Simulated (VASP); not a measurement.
Wanted: the native input for a VASP 6.6.1 run.

| Quantity | Value |
| --- | --- |
| Task | dielectric tensor |
| Functional | r2SCAN |
| Potentials or basis | VASP PAW PBE potentials, release 64 (B, As) |
| Cutoff | 520 eV |
| k mesh | 8 × 8 × 8 |
| Occupations | gaussian, width 0.01 eV |
| Spin | no spin polarisation |
| Dipole correction | no |
| Further INCAR settings | ALGO = Normal; EDIFF = 1e-08 |

The structure of BAs lies in POSCAR:

```
BAs
1.0
    0.0000000000      2.3918677353      2.3918677353
    2.3918677353      0.0000000000      2.3918677353
    2.3918677353      2.3918677353      0.0000000000
B As
1 1
Direct
    0.0000000000      0.0000000000      0.0000000000
    0.2500000000      0.2500000000      0.2500000000
```

The input as run:

INCAR

```
PREC = Accurate ; ENCUT = 520
EDIFF = 1E-8 ; ISMEAR = 0
SIGMA = 0.01 ; LREAL = False
LASPH = True ; NELM = 80
ALGO = Normal ; ISIF = 2
LWAVE = False ; LCHARG = False
METAGGA = R2SCAN ; LMIXTAU = True
LCALCEPS = True
```

KPOINTS

```
regular mesh
0
Gamma
  8 8 8
```

Potentials or basis: VASP PAW PBE potentials, release 64 (B, As).

Launch:

```bash
$ cat potpaw_PBE.64/B/POTCAR potpaw_PBE.64/As/POTCAR > POTCAR
$ mpirun -np 1 vasp_std > vasp.out
```

It gave:

```yaml
Band_gap_on_the_k_mesh: 1.39 eV, indirect (least direct gap 3.44 eV)
Electronic_dielectric_tensor_diagonal: 9.20
Born_charges_mean_of_the_diagonal: B -0.40; As +0.40 e
```

It took 15 min on 1 thread of Intel(R) Xeon(R) 6975P-C (Granite Rapids) (shared host), peak memory 0.3 GiB.

A second look at the settings:

The output of the VASP run above holds a warning:

```
One or more components of EFIELD_PEAD are too large for comfort. In
all probability, you are too near to the onset of Zener tunneling.
Possible SOLUTIONS:
) Choose a smaller electric field.
) Use a less dense grid of k-points.
```

The finite field is too strong for this gap and k mesh. Near the onset of Zener tunnelling the polarised state is no longer stable, and the response needn't be linear. A weaker field also needs a tight EDIFF, as the signal shrinks with it.

So the calculation was run again with this line in the INCAR, and nothing else changed:

```
EFIELD_PEAD = 0.002 0.002 0.002
```

The warning no longer appears.

|  | first run | second run |
| --- | --- | --- |
| electronic dielectric constant, mean of the diagonal | 9.20 | 9.18 |

Here the values hardly move, which could only be known by checking.

Both runs used VASP 6.6.1, the later one in a build with local bug fixes. The second took 7.4 min on one core of an Intel Xeon 6975P-C, on a shared host.
